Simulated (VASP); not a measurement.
## PbO: G0W0 quasiparticle levels with PBE

The system is PbO.

```
Pb O
1.0
     4.26033    0.00000    0.00000
    -2.13016    3.68955    0.00000
     0.00000    0.00000    5.27676
Pb O
2 2
Cartesian
  0.0000 2.4597 1.3192
  2.1302 1.2299 3.9576
  2.1302 1.2299 1.3192
  0.0000 2.4597 3.9576
```

- Program: VASP 6.6.1
- Task: G0W0 quasiparticle levels
- Functional: PBE
- Potentials or basis: VASP PAW PBE potentials, release 64 (Pb_d_GW, O_GW)
- Cutoff: 500 eV
- k mesh: 6 × 6 × 2
- Occupations: gaussian, width 0.01 eV
- Spin: no spin polarisation
- Dipole correction: no
- GW scheme: G0W0
- GW iterations: 1
- Cutoff of the response function: 60
- Frequency points: 48
- Empty bands: 217
- Further INCAR settings: ALGO = EVGW0; EDIFF = 1e-08; NBANDS = 239

```json
{
  "Quasiparticle gap": "1.82 eV",
  "Least direct quasiparticle gap": "1.82 eV",
  "Band gap of the starting levels on the mesh": "1.22 eV",
  "Least direct gap of the starting levels on the mesh": "1.22 eV"
}
```

Wall time 66 min on 1 thread of Intel Xeon 8259CL, on a shared host, peak memory 1.6 GiB.

Caveat: the k points lie up to 0.60 Å⁻¹ apart; screening cutoff and mesh are small and nothing is extrapolated, so the quasiparticle values aren't converged; spin-orbit coupling is left out, which moves the levels of the heavy elements.

A second look at the settings:

The output of the VASP run above holds a warning:

```
Automatic setting of frequency mesh for GW failed. Frequency mesh
properly not suitable for determining QP energies. Consider
increasing number of kpoints.
```

The frequency grid, with NOMEGA = 48 and OMEGAMAX left to VASP, is too coarse for a Kohn–Sham gap of 1.22 eV. The warning speaks of k-points, but it appears when OMEGAMAX/NOMEGA is more than about half the Kohn–Sham gap, and a denser frequency grid ends it on the same k mesh.

So the calculation was run again with these lines in the INCAR, all else as before:

```
NOMEGA = 96
OMEGAMAX = 30
```

The warning no longer appears. A third run, with NOMEGA = 192, tests whether that is enough.

|  | first run | second run | third run |
| --- | --- | --- | --- |
| quasiparticle gap (eV) | 1.82 | 1.05 | 1.01 |

The coarse grid made the gap 0.77 eV wider than the second run's. Refining further moves it by only 0.04 eV, so about 1.01 eV is the value to keep from these settings. The k mesh, the bands and the response cutoff are unchanged, so this says nothing about their convergence.

All runs used VASP 6.6.1, the later ones in a build with local bug fixes that don't change this comparison. The second took 31 min on one core of an Intel Xeon 6975P-C, on a shared host.

The calculation was launched with:

```sh
cat potpaw_PBE.64/Pb_d_GW/POTCAR potpaw_PBE.64/O_GW/POTCAR > POTCAR
cp INCAR.step1 INCAR
mpirun -np 1 vasp_std > vasp.out
cp INCAR.step2 INCAR
mpirun -np 1 vasp_std > vasp.out
cp INCAR.step3 INCAR
mpirun -np 1 vasp_std > vasp.out
```
